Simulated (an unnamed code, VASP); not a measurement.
## GeF: VASP beside the unnamed code

Aim: how closely do two programs agree when they are given the same cell, functional and k mesh? Of the first pair: The structure shown is the end of the unnamed-code relaxation below.

Method: plane waves, with VASP 6.6.1 beside it; PBE, in the unnamed code.

## 1. The structure

The cell holds 4 atoms: 2 F and 2 Ge. Cell: a = 4.291 Å, b = 4.291 Å, c = 32.554 Å, α = 90.0°, β = 90.0°, γ = 120.0°. Vacuum lies along c.

## 2. The unnamed code: relaxation, PBE

The unnamed code runs on its default PAW (the set named soft_2) files.

This run makes the geometry at which the two programs are then compared.

File input.yaml:

```yaml
crystal:
  lattice:
    - [4.2908048875, 0.0, 0.0]
    - [-2.1454024437, 3.7159460353, 0.0]
    - [0.0, 0.0, 32.5538818398]
  atoms:
    - { symbol: F, position: [0.0, 0.0, 0.2035490589] }
    - { symbol: F, position: [0.3333333333, 0.6666666667, 0.3302413531] }
    - { symbol: Ge, position: [0.0, 0.0, 0.2579683003] }
    - { symbol: Ge, position: [0.3333333333, 0.6666666667, 0.2758221118] }
  periodic: [true, true, false]
kpoints:
  mp_grid: { grid: [9, 9, 1] }
hamiltonian:
  xc: pbe
scf:
  occupations: { method: gaussian, width: 0.1 }
output:
  forces: true
  stress: true
  eigenvalues: true
  write_density: true
  write_potential: true
  elf: true
  volumetric_format: npy
relax:
  adjacent_minimum: "off"
  f_tol: 0.005
  max_steps: 80
  cell: { stress_2d_tol: 0.02 }
```

The run is started by

```sh
dft run input.yaml --threads 8 --pin off --max-ram 14336MiB --backend cpu --events-out ev --progress --plain --runs-dir out
```

Some long numbers in the logs are rounded to 6 decimals here.

What it wrote:

```text
Engine: dft, aarch64-unknown-linux-gnu
Pseudopotentials: kind: paw
Pseudopotential: F, paw, valence charge 7, recommended cutoff 420 eV (normal), F.paw
Pseudopotential: Ge, paw, valence charge 14, recommended cutoff 420 eV (normal), Ge.paw
Functional definition: PBE
  parameter kappa = 0.804
  parameter beta = 0.066725
  exchange = pbe_x(kappa = kappa, mu = beta*pi^2/3)
  correlation = pbe_c(beta = beta)
Crystal: 4 atoms, lattice volume = 519.052 Å³
Basis set: ecut = 420 eV, 10111 PW (Γ), exchange–correlation on 60×60×450 points (8 copies of the dense FFT grid, shifted against one another)
Bands: 26, of which v1, the nominal top of the filled ones, is band 21 counted from 1 (20 counted from 0)
Symmetry: 12 space group operations
Space group: P-3m1 (ITA 164), of the structure as read, at distance tolerance 8.0e-5 Å
k-points: 12 of 81
Non-local potential: F, projectors of the file, l = 0: 2, l = 1: 2, l = 2: 1
Non-local potential: Ge, projectors of the file, l = 0: 2, l = 1: 2, l = 2: 3, l = 3: 1
PAW form: soft (Blöchl's): semilocal exchange-correlation on the pseudo side does not see the compensation charge
PAW one-centre angular grid: F, 110 points (default); XC on 64 Gauss nodes
PAW one-centre angular grid: Ge, 590 points (default); XC on 64 Gauss nodes
Initial density: superposition of atomic densities (neutral atoms: chi_scale 0, normalization atom), corrected by the library's trained network
Initial wavefunctions: pseudopotential atomic-orbital guess
Functional: x = pbe(κ = 0.804, μ = 0.219515), c = pbe(β = 0.066725)
SCF iter   1: F=—  HF=-10206.600388 eV  |F-HF|=—  |Δ(HF+E_count)|=         —  Δρ=1.55e-3  dr2=8.34e-3  ethr=1.77e-3  ⟨swp⟩=8.8  Hψ=1746  notcnv=0
preconditioner: auto → LDOS  [insulator: Δε(μ)=1.121 eV  Ē_g=20.550 eV  σ=0.100 eV  W_gap=0.52  n_scr=60 (ndim 8)  ℏωp=10.6 eV  f_vac=0.826  D(μ)=0.31/eV (n_scr^D=2)  ε∞_Penn≈1.3  β→1.0]
SCF iter   2: F=—  HF=-10206.603857 eV  |F-HF|=—  |Δ(HF+E_count)|=   3.47e-3  Δρ=8.51e-4  dr2=2.55e-3  ethr=1.99e-5  ⟨swp⟩=3.0  Hψ=779  notcnv=0  defer=11
SCF iter   3: F=—  HF=-10206.603148 eV  |F-HF|=—  |Δ(HF+E_count)|=   7.09e-4  Δρ=4.87e-4  dr2=8.08e-4  ethr=6.08e-6  ⟨swp⟩=2.9  Hψ=621  notcnv=0  defer=11
SCF iter   4: F=—  HF=-10206.602929 eV  |F-HF|=—  |Δ(HF+E_count)|=   2.19e-4  Δρ=6.46e-5  dr2=1.71e-5  ethr=1.92e-6  ⟨swp⟩=3.7  Hψ=700  notcnv=0  defer=11
SCF iter   5: F=—  HF=-10206.602724 eV  |F-HF|=—  |Δ(HF+E_count)|=   2.05e-4  Δρ=3.49e-5  dr2=4.14e-6  ethr=4.07e-8  ⟨swp⟩=2.6  Hψ=576  notcnv=0  defer=11
iter 6 did not close the SCF: its close was put off until two iterations running show no level that it waits for move by more than its bar (scf_convergence_deferred on its scf_iter line)
SCF iter   6: F=-10206.602724 eV  HF=-10206.602723 eV  |F-HF|=3.30e-7  |Δ(HF+E_count)|=   4.25e-7  Δρ=3.25e-6  dr2=4.76e-8  ethr=2.38e-10  ⟨swp⟩=21.4  Hψ=3504  notcnv=0
iter 7 did not close the SCF: its close was put off until two iterations running show no level that it waits for move by more than its bar (scf_convergence_deferred on its scf_iter line)
SCF iter   7: F=-10206.602724 eV  HF=-10206.602724 eV  |F-HF|=9.13e-8  |Δ(HF+E_count)|=   2.73e-7  Δρ=7.45e-7  dr2=1.37e-9  ethr=1.13e-10  ⟨swp⟩=8.9  Hψ=2339  notcnv=0
SCF iter   8: F=-10206.602724 eV  HF=-10206.602724 eV  |F-HF|=4.73e-11  |Δ(HF+E_count)|=   9.18e-8  Δρ=7.34e-8  dr2=1.98e-11  ethr=3.27e-12  ⟨swp⟩=9.1  Hψ=2102  notcnv=0
SCF 1 converged in 8 iterations: F = -10206.602724 eV  dr2 = 1.98e-11
  greatest PAW one-centre occupation: 0.998 electrons in one spin orbital (limit 2), on the Ge atom at site 3 (counted from 0), in its partial waves of l = 2
relax step   1: F+E_penalty+E_count = -10206.60272385 eV  Δ(F+E_penalty+E_count) = +0.000e0 eV  max|allowed force component| = 6.927e-4 eV/Å  Δτ_max = 0.0000 Å  P = +0.003 N/m  Ω = 519.052 Å³  fix = [c, alpha, beta]  reactions: c +0.000 N/m  (8 SCF iters, dr2 threshold 1.00e-7 eV, accepted)
Initial density: handed on by an earlier stage of this run
Initial wavefunctions: pseudopotential atomic-orbital guess (no wavefunctions were taken with the density)
iter 1 solved again at ethr=1.15e-7 eV; its pass at ethr=3.10e-3 eV (dr2=4.85e-5 eV) is discarded
SCF iter   1: F=—  HF=-10206.602926 eV  |F-HF|=—  |Δ(HF+E_count)|=         —  Δρ=1.14e-6  dr2=3.29e-9  ethr=1.15e-7  ⟨swp⟩=5.4  Hψ=3019  notcnv=0
eigensolver tolerance schedule: the retry pair's looser diagonalisation over-reported the residual by 14725.53 of it (diagonalisation noise at 1.22 of the residual, at the tolerance the schedule requests for it); recorded, not acted on — ethr = c·dr2/N_el stays at c = 1.0e-1
preconditioner: auto → LDOS  [insulator: Δε(μ)=1.118 eV  Ē_g=20.540 eV  σ=0.100 eV  W_gap=0.52  n_scr=60 (ndim 8)  ℏωp=10.6 eV  f_vac=0.826  D(μ)=0.31/eV (n_scr^D=2)  ε∞_Penn≈1.3  β→1.0]
SCF iter   2: F=—  HF=-10206.602724 eV  |F-HF|=—  |Δ(HF+E_count)|=   2.02e-4  Δρ=1.94e-6  dr2=1.29e-8  ethr=7.84e-12  ⟨swp⟩=5.0  Hψ=1051  notcnv=0
SCF iter   3: F=—  HF=-10206.602724 eV  |F-HF|=—  |Δ(HF+E_count)|=   8.93e-9  Δρ=6.61e-7  dr2=8.23e-10  ethr=7.84e-12  ⟨swp⟩=2.0  Hψ=565  notcnv=0
SCF iter   4: F=—  HF=-10206.602724 eV  |F-HF|=—  |Δ(HF+E_count)|=  3.07e-10  Δρ=5.07e-7  dr2=6.41e-10  ethr=1.96e-12  ⟨swp⟩=2.2  Hψ=395  notcnv=0
SCF iter   5: F=—  HF=-10206.602724 eV  |F-HF|=—  |Δ(HF+E_count)|=  4.73e-11  Δρ=3.51e-7  dr2=2.98e-10  ethr=1.53e-12  ⟨swp⟩=1.6  Hψ=359  notcnv=0
SCF iter   6: F=-10206.602724 eV  HF=-10206.602724 eV  |F-HF|=1.00e-10  |Δ(HF+E_count)|=  6.00e-11  Δρ=2.55e-8  dr2=1.20e-12  ethr=1.00e-12  ⟨swp⟩=11.5  Hψ=2382  notcnv=0
SCF 2 converged in 6 iterations: F = -10206.602724 eV  dr2 = 1.20e-12
relax step   2: F+E_penalty+E_count = -10206.60272385 eV  Δ(F+E_penalty+E_count) = +1.855e-10 eV  max|allowed force component| = 6.879e-4 eV/Å  Δτ_max = 0.0000 Å  P = +0.003 N/m  Ω = 519.052 Å³  fix = [c, alpha, beta]  reactions: c +0.000 N/m  stress off target by 3.21e-3 N/m on what of the cell is left free  SCF on the basis re-selected at this cell (its energy is not comparable with the rows above)  (6 SCF iters)
basis re-selected at this cell: Δ(F+E_penalty+E_count) = +1.855e-10 eV, ΔP = -0.000 N/m vs the last step (what re-selecting the basis moved, of the pressure what is left beyond the Pulay correction that the steps carried, after the strain that the cell walked since its last selection, with what the two solves' SCF thresholds leave and, on support functions, any second-order correction that the steps lacked; it is no  [...]
WARN: The output density's exchange-correlation potential varies sharply where the density is thin. Do not read a vacuum level from v_tot or v_xc, or from such a field of the output density. On a cell that repeats whose density bears no net charge and no dipole along the vacuum's axis use v_es (v_loc + v_h of the components); under efield.dipole_correction with no amplitude use v_es + v_field, which holds any externa [...]
SCF converged after 6 iterations
Free energy (F): -10206.602724 eV
Harris-Foulkes:  -10206.602724 eV  (|F-HF|=1.00e-10)
Internal energy: -10206.601172 eV  (E = F + TS)
E sigma→0 (E₀):  -10206.601948 eV
Entropy (-TS):   -0.001552 eV (-0.388 meV/atom)
Fermi energy:    -7.054858 eV
--- Per-component energies (eV) ---
  E_band       = -959.903501
  E_kinetic    = 631.159393
  E_local      = -73787.599176  (includes V_loc(G=0)·N_el)
  E_nonlocal   = 983.725578
  E_hartree    = 36149.635642
  E_xc         = -308.097580
  E_vxc        = -330.122711  (∫ρ·V_xc dr)
  E_paw        = -4439.985333  (= ΣΔE_a)
  E_vpaw       = -756.342619  (= ΣTr[D̂ρ^β])
  E_aug_tail   = 0.004795  (compensation charges beyond the density's cutoff)
  E_ewald      = 30564.555507
  E_smearing   = -0.001552  (= −TS)
  E_closure    = 0.000000  (closes the sum)
  Σ components = -10206.602724   (vs F -10206.602724, Δ=0.00e0)
--- Forces (eV/Å), atoms counted from 1 ---
  atom   1  F      0.00000000     0.00000000     0.00068793
  atom   2  F      0.00000000     0.00000000    -0.00068793
  atom   3  Ge    -0.00000000     0.00000000    -0.00049772
  atom   4  Ge     0.00000000    -0.00000000     0.00049772
  max |Σ_I F_I| component: 3.59e-17 eV/Å
--- 2D stress c σ (N/m, compression-positive) ---
        0.003210      -0.000000       0.000000
       -0.000000       0.003210       0.000000
        0.000000       0.000000       0.000000
  P = ½ c Tr σ = 0.0032 N/m
--- Band table (eV; the first three rows and the last of 12) ---
  k-point 0: bands = [... 17 lower, -10.8782, -10.8782, -7.2963, -7.0577, -7.0577, -5.0126, -3.1113, -3.1113, ... 1 higher]
  k-point 1: bands = [... 17 lower, -10.8782, -10.8650, -8.4834, -7.2359, -5.9393, -4.8379, -3.1256, -2.6832, ... 1 higher]
  k-point 2: bands = [... 17 lower, -10.8808, -10.8332, -9.4823, -7.5884, -5.3542, -4.5212, -2.4050, -1.6088, ... 1 higher]
  k-point 11: bands = [... 17 lower, -10.9769, -10.5314, -10.5314, -9.0164, -2.5288, -2.5288, -1.7125, -1.7125, ... 1 higher]
--- Relaxed structure (1 steps of the walk, 1 accepted, 1 SCFs on fresh bases) ---
  F+E_penalty+E_count = -10206.60272385 eV   max|allowed force component| = 6.879e-4 eV/Å   (the final SCF, on the basis selected at the relaxed cell)
  cell:  # Å, volume = 519.0521 Å³
    - [4.290805, -2.886741293374335e-11, 0.0]
    - [-2.145402, 3.715946, 0.0]
    - [0.0, 0.0, 32.5538818398]
  atoms:
    - { symbol: F, position: [9.251858539620032e-18, -5.08852219630634e-17, 0.203549] }
    - { symbol: F, position: [0.333333, 0.666667, 0.330241] }
    - { symbol: Ge, position: [9.251858539620032e-18, -5.08852219630634e-17, 0.257968] }
    - { symbol: Ge, position: [0.333333, 0.666667, 0.275822] }
```

It took 5.3 s on 8 threads of Arm Neoverse V1, shared host; peak memory 1.1 GiB.

## 3. VASP: single point, PBE, relaxed cell, pair 1

The same cell, functional, mesh and smearing now go to VASP, with its own data sets.

Lines of VASP's logs that name or quote its potential files are left out.

File INCAR:

```
SYSTEM = GeF
PREC = Accurate
ENCUT = 520
EDIFF = 1E-06
NELM = 120
ISMEAR = 0
SIGMA = 0.1
LREAL = .FALSE.
ALGO = Normal
GGA = PE
NBANDS = 27
LORBIT = 11
LWAVE = .FALSE.
LCHARG = .FALSE.
ISIF = 2
LDIPOL = .TRUE.
IDIPOL = 3
DIPOL = 0.5 0.5 0.267
LVHAR = .TRUE.
LASPH = .TRUE.
GGA_COMPAT = .FALSE.
NELMDL = -8
KPAR = 2
```

File POSCAR:

```
GeF
1.0
    4.2908048875      0.0000000000      0.0000000000
   -2.1454024437      3.7159460353      0.0000000000
    0.0000000000      0.0000000000     32.5538818398
F Ge
2 2
Direct
    0.0000000000      0.0000000000      0.2035490589
    0.3333333333      0.6666666667      0.3302413531
    0.0000000000      0.0000000000      0.2579683003
    0.3333333333      0.6666666667      0.2758221118
```

File KPOINTS:

```
Automatic mesh
0
Gamma
9 9 1
0 0 0
```

PAW data sets: F and Ge_d (PBE family, release 64).

The run is started by

```sh
mpirun -np 2 vasp_std
```

What it wrote:

```text
[banner, memory and clock lines left out]
running    2 mpi-ranks, on    1 nodes
 distrk:  each k-point on    1 cores,    2 groups
 distr:  one band on    1 cores,    1 groups

 POSCAR found type information on POSCAR F Ge
 POSCAR found :  2 types and       4 ions
 LDA part: xc-table for (Slater+PW92), standard interpolation
 POSCAR, INCAR and KPOINTS ok, starting setup
 FFT: planning ... GRIDC
 FFT: planning ... GRID_SOFT
 FFT: planning ... GRID
 WAVECAR not read
 entering main loop
       N       E                     dE             d eps       ncg     rms          rms(c)
DAV:   1     0.354775905490E+03    0.35478E+03   -0.19459E+04   808   0.149E+03
DAV:   2     0.496491819617E+02   -0.30513E+03   -0.29796E+03   913   0.318E+02
DAV:   3    -0.167203421417E+02   -0.66370E+02   -0.65811E+02   755   0.165E+02
DAV:   4    -0.197135521541E+02   -0.29932E+01   -0.29822E+01   829   0.440E+01
DAV:   5    -0.197973080496E+02   -0.83756E-01   -0.83678E-01   951   0.798E+00
DAV:   6    -0.197993012369E+02   -0.19932E-02   -0.19930E-02   896   0.991E-01
DAV:   7    -0.197993569415E+02   -0.55705E-04   -0.55704E-04   961   0.160E-01
DAV:   8    -0.197993586323E+02   -0.16908E-05   -0.16906E-05   893   0.239E-02    0.809E+00
DAV:   9    -0.180786653986E+02    0.17207E+01   -0.66614E+00   978   0.380E+01    0.352E+00
DAV:  10    -0.181140992188E+02   -0.35434E-01   -0.95645E-01   678   0.609E+00    0.226E+00
DAV:  11    -0.180898874176E+02    0.24212E-01   -0.15932E-01   836   0.581E+00    0.757E-01
DAV:  12    -0.180813018504E+02    0.85856E-02   -0.43183E-02  1008   0.451E+00    0.153E-01
DAV:  13    -0.180840051493E+02   -0.27033E-02   -0.87786E-03   766   0.735E-01    0.958E-02
DAV:  14    -0.180852484514E+02   -0.12433E-02   -0.13707E-03   756   0.290E-01    0.376E-02
[...]
DAV:  19    -0.180864739808E+02   -0.88527E-04   -0.11617E-05   998   0.637E-02    0.337E-03
DAV:  20    -0.180865394193E+02   -0.65439E-04   -0.25840E-06   610   0.119E-02    0.161E-03
DAV:  21    -0.180865691584E+02   -0.29739E-04   -0.98875E-07   566   0.184E-02    0.103E-03
DAV:  22    -0.180865845621E+02   -0.15404E-04   -0.28840E-07   523   0.601E-03    0.857E-04
DAV:  23    -0.180865925006E+02   -0.79385E-05   -0.21128E-07   519   0.346E-03    0.283E-04
DAV:  24    -0.180865953323E+02   -0.28317E-05   -0.62912E-08   501   0.186E-03    0.187E-04
DAV:  25    -0.180865971794E+02   -0.18471E-05   -0.34083E-08   507   0.182E-03    0.151E-04
DAV:  26    -0.180865972541E+02   -0.74728E-07   -0.50927E-09   402   0.971E-04
   1 F= -.18086597E+02 E0= -.18085820E+02  d E =-.155500E-02
```

Hardware: 2 MPI ranks of Intel Xeon 6975P-C (Granite Rapids), shared host.

OUTCAR, selected parts (step 3):

```text
ion  position               nearest neighbor table
   1  0.000  0.000  0.204-   3 1.77
   2  0.333  0.667  0.330-   4 1.77
   3  0.000  0.000  0.258-   1 1.77   4 2.54   4 2.54   4 2.54
   4  0.333  0.667  0.276-   2 1.77   3 2.54   3 2.54   3 2.54

  LATTYP: Found a hexagonal cell.
 ALAT       =     4.2908048875
 C/A-ratio  =     7.5868939962

 Subroutine GETGRP returns: Found 12 space group operations
 (whereof  6 operations were pure point group operations)

The static configuration has the point symmetry C_3v.
 The point group associated with its full space group is D_3d.

 Found     12 irreducible k-points:

   k-points           NKPTS =     12   k-points in BZ     NKDIM =     12   number of bands    NBANDS=     27

   dimension x,y,z NGX =    32 NGY =   32 NGZ =  250
   dimension x,y,z NGXF=    64 NGYF=   64 NGZF=  500

   ENCUT  =  520.0 eV  38.22 Ry    6.18 a.u.   7.98  7.98 60.53*2*pi/ulx,y,z

   NELECT =      42.0000    total number of electrons

 k-points in reciprocal lattice and weights: Automatic mesh
   0.00000000  0.00000000  0.00000000       0.012
   0.11111111  0.00000000  0.00000000       0.074
   0.22222222  0.00000000  0.00000000       0.074
   0.33333333 -0.00000000  0.00000000       0.074
   0.44444444  0.00000000  0.00000000       0.074
   0.11111111  0.11111111  0.00000000       0.074
   0.22222222  0.11111111  0.00000000       0.148
   0.33333333  0.11111111  0.00000000       0.148
   0.44444444  0.11111111  0.00000000       0.074
   0.22222222  0.22222222  0.00000000       0.074
   0.33333333  0.22222222  0.00000000       0.148
   0.33333333  0.33333333  0.00000000       0.025

 dipolmoment           0.000000      0.000000     -0.000001 electrons x Angstroem

 average (electrostatic) potential at core
       1 -84.9877       2 -84.9877       3 -84.8691       4 -84.8691

 E-fermi :  -5.7720

 k-point     1 :       0.0000    0.0000    0.0000
  band No.  band energies     occupation
    ...
     18      -9.5744      2.00000
     19      -9.5744      2.00000
     20      -6.0068      1.99910
     21      -5.7749      1.03242
     22      -5.7749      1.03241
     23      -3.7356      0.00000
     24      -1.8261      0.00000
     25      -1.8261      0.00000
     26       0.1756      0.00000
     27       1.0821      0.00000

 k-point     2 :       0.1111    0.0000    0.0000
  band No.  band energies     occupation
    ...
     17      -9.8383      2.00000
     18      -9.5743      2.00000
     19      -9.5610      2.00000
     20      -7.1948      2.00000
     21      -5.9526      1.98935
     22      -4.6533      0.00000
     23      -3.5612      0.00000
     24      -1.8399      0.00000
     25      -1.3978      0.00000
     26       0.3722      0.00000
    ...

 k-point     3 :       0.2222    0.0000    0.0000
  band No.  band energies     occupation
    ...
     17      -9.9053      2.00000
     18      -9.5767      2.00000
     19      -9.5291      2.00000
     20      -8.1887      2.00000
     21      -6.3040      2.00000
     22      -4.0675      0.00000
     23      -3.2432      0.00000
     24      -1.1198      0.00000
     25      -0.3230      0.00000
     26       0.8453      0.00000
    ...

  Total       -0.0858437     -0.0858437      0.2133599     -0.0000000     -0.0000000      0.0000000
  in kB       -0.2649768     -0.2649768      0.6585860     -0.0000000     -0.0000000      0.0000000
  external PRESSURE =       0.0428774 kB  Pullay stress =       0.0000000 kB

  energy-cutoff  :      520.00
  volume of cell :      519.05
      direct lattice vectors                 reciprocal lattice vectors
     4.290804888  0.000000000  0.000000000     0.233056507  0.134555237  0.000000000
    -2.145402444  3.715946035  0.000000000     0.000000000  0.269110474  0.000000000
     0.000000000  0.000000000 32.553881840     0.000000000  0.000000000  0.030718303

 POSITION                                       TOTAL-FORCE (eV/Angst)
 -----------------------------------------------------------------------------------
      0.00000      0.00000      6.62631         0.000000      0.000000     -0.089980
     -0.00000      2.47730     10.75064        -0.000000      0.000000      0.089980
      0.00000      0.00000      8.39787        -0.000000      0.000000      0.090723
     -0.00000      2.47730      8.97908         0.000000      0.000000     -0.090723
 -----------------------------------------------------------------------------------
    total drift:                                0.000002     -0.000001     -0.000205

  FREE ENERGIE OF THE ION-ELECTRON SYSTEM (eV)
  ---------------------------------------------------
  free  energy   TOTEN  =       -18.0865972541 eV

  energy  without entropy=      -18.0850422568  energy(sigma->0) =      -18.08581976

 vacuum level on the upper side and lower side of the slab         1.319         1.319

 total charge
# of ion       s       p       d       tot
------------------------------------------
    1        1.747   4.317   0.000   6.064
    2        1.747   4.317   0.000   6.064
    3        1.143   1.115  10.099  12.357
    4        1.143   1.115  10.099  12.357
--------------------------------------------------
tot          5.780  10.864  20.197  36.841

[... 3 further parts left out ...]
```

The run ends at a pressure of 0.00 GPa, with forces up to 0.091 eV/Å.

## 4. Differences

Known differences besides the potentials themselves: the unnamed code cuts the interaction across the vacuum, VASP repeats the sheet with a dipole correction (LDIPOL); the cutoff is 420 eV in the unnamed code and 520 eV in VASP. Total energies have different zeros and are not compared.

Forces (eV/Å; atoms numbered as in POSCAR):

```csv
atom,"unnamed code x, y, z","VASP x, y, z"
F1,"0.000, 0.000, 0.001","0.000, 0.000, -0.090"
F2,"0.000, 0.000, -0.001","0.000, 0.000, 0.090"
Ge3,"0.000, 0.000, 0.000","0.000, 0.000, 0.091"
Ge4,"0.000, 0.000, 0.000","0.000, 0.000, -0.091"
```

The forces differ by 53 meV/Å r.m.s., where the r.m.s. force is 0.000 eV/Å in the unnamed code and 0.052 eV/Å in VASP: the atoms lie near their places of rest in the unnamed code, so a percentage would say little (all taken over all components). Where the cell holds vacuum, a pressure given here is an average over it and none of the material.

[end of part 1 of 2]

[Lines on the potential files, build, host, timing and source positions are cut from VASP's logs without a mark.]

[Logs are printed without paths, hosts, clocks, repeated set-up lines and the standing remarks that a program may print on its own settings, such as how far it seeks lower states.]

[Hosts, paths, dates, database ids (printed as entryN), source tags and the programs' standing remarks are cut or masked in the printed files.]

[VASP runs that did not converge can be left out without a line of their own.]
